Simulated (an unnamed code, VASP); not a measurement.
One calculation of B5As2, two programs

Contents of INCAR:

```
PREC = Accurate
ENCUT = 500
EDIFF = 1E-7
ISMEAR = 0
SIGMA = 0.2
LREAL = False
LASPH = True
NELM = 120
ALGO = Normal
ISIF = 3
LWAVE = False
LCHARG = False
GGA = PE
IBRION = 2
NSW = 36
EDIFFG = -0.08
GGA_COMPAT = False
NELMIN = 4
```

The input KPOINTS:

```
regular mesh
0
Gamma
  5 5 2
```

File POSCAR:

```
B5As2
1.0
    3.8129640600      0.0000000000      0.0000000000
   -1.9064820300      3.3021237400      0.0000000000
    0.0000000000      0.0000000000      7.9055125800
B As
5 2
Direct
    0.5000000000      0.0000000000      0.5000000000
    0.0000000000      0.5000000000      0.5000000000
    0.5000000000      0.5000000000      0.5000000000
    0.0000000000      0.0000000000      0.0000000000
    0.0000000000      0.0000000000      0.5000000000
    0.0000000000      0.0000000000      0.7736684000
    0.0000000000      0.0000000000      0.2263316000
```

Input for the unnamed code:

```yaml
crystal:
  lattice:
    - [3.81296406, 0.0, 0.0]
    - [-1.90648203, 3.30212374, 0.0]
    - [0.0, 0.0, 7.90551258]
  atoms:
    - { symbol: B, position: [0.5, 0.0, 0.5] }
    - { symbol: B, position: [0.0, 0.5, 0.5] }
    - { symbol: B, position: [0.5, 0.5, 0.5] }
    - { symbol: B, position: [0.0, 0.0, 0.0] }
    - { symbol: B, position: [0.0, 0.0, 0.5] }
    - { symbol: As, position: [0.0, 0.0, 0.7736684] }
    - { symbol: As, position: [0.0, 0.0, 0.2263316] }
basis:
  ecutwfc: 420
kpoints:
  mp_grid: { grid: [5, 5, 2] }
hamiltonian:
  xc: pbe
scf:
  occupations: { method: gaussian, width: 0.2 }
  lower_state_search: "off"
output:
  forces: true
  stress: true
  eigenvalues: true
relax:
  adjacent_minimum: "off"
  f_tol: 0.08
  max_steps: 16
  cell: { stress_tol: 0.8 }
```

Alike in both runs: task relaxation of cell and atoms; functional PBE; k mesh 5 × 5 × 2; occupations gaussian, width 0.2 eV; no spin polarisation.

|  | VASP | unnamed code |
| --- | --- | --- |
| version | VASP 6.6.1 | unnamed code |
| potentials or method | VASP PAW PBE potentials, release 64 (B, As), cutoff 500 eV | scalar-relativistic, plane waves, PAW |
| valence electrons in the cell | 25 | 45 |

|  | VASP | unnamed code | unnamed code less VASP |
| --- | --- | --- | --- |
| gap on the k mesh at the Fermi level, each at its own relaxed structure (eV) | none | none | - |
| relaxed volume (Å³/atom) | 15.46 | 16.04 | +0.575 |
| relaxed length of the cell vector where the two differ most in proportion (Å) | 10.794 | 11.235 | +0.4409 |

A gap of «none» marks a metal or a gap that the smearing closes. VASP's potentials hold 25 valence electrons a cell and the unnamed code's 45, so a difference there can come from the potentials and not from the codes.

The k mesh is coarse, so the values compare programs but aren't converged. Noted on VASP's run: too few bands were computed for a metal, which may touch its energy and stress.

Time and hardware:

- unnamed code: 31 s of wall time on 1 thread of an Arm Neoverse V2, started by `dft run input.yaml --threads 1 --pin off --max-ram 2560MiB --backend cpu --events-out ev --progress --plain --runs-dir out`.

Each run was timed once on a shared host, so it is rough. The unnamed code's time covers its whole relaxation, of 16 steps. The unnamed code was a development build. These times show the scale of the cost.

Checking the settings:

The output of the VASP run above holds a warning:

```
Your highest band is occupied at some k-points! Unless you are
performing a calculation for an insulator or semiconductor, without
unoccupied bands, you have included TOO FEW BANDS!! Please increase
the parameter NBANDS in file INCAR to ensure that the highest band
is unoccupied at all k-points. It is always recommended to include
a few unoccupied bands to accelerate the convergence of
molecular-dynamics runs (even for insulators or semiconductors),
since the presence of unoccupied bands improves wavefunction
prediction and helps to suppress 'band-crossings'.
```

With 16 bands the highest one wasn't always empty. A run without an empty band can't tell whether further states should be occupied, and if they should, its results are off.

So the calculation was run again with this line in the INCAR, and nothing else changed:

```
NBANDS = 23
```

The warning no longer appears.

|  | first run | second run |
| --- | --- | --- |
| relaxed volume per atom (Å³) | 15.46 | 15.47 |
| relaxed length of the third cell vector (Å) | 10.794 | 10.795 |

Here the values hardly move, which could only be known by checking.

Both runs used VASP 6.6.1, the later one in a build with local bug fixes.
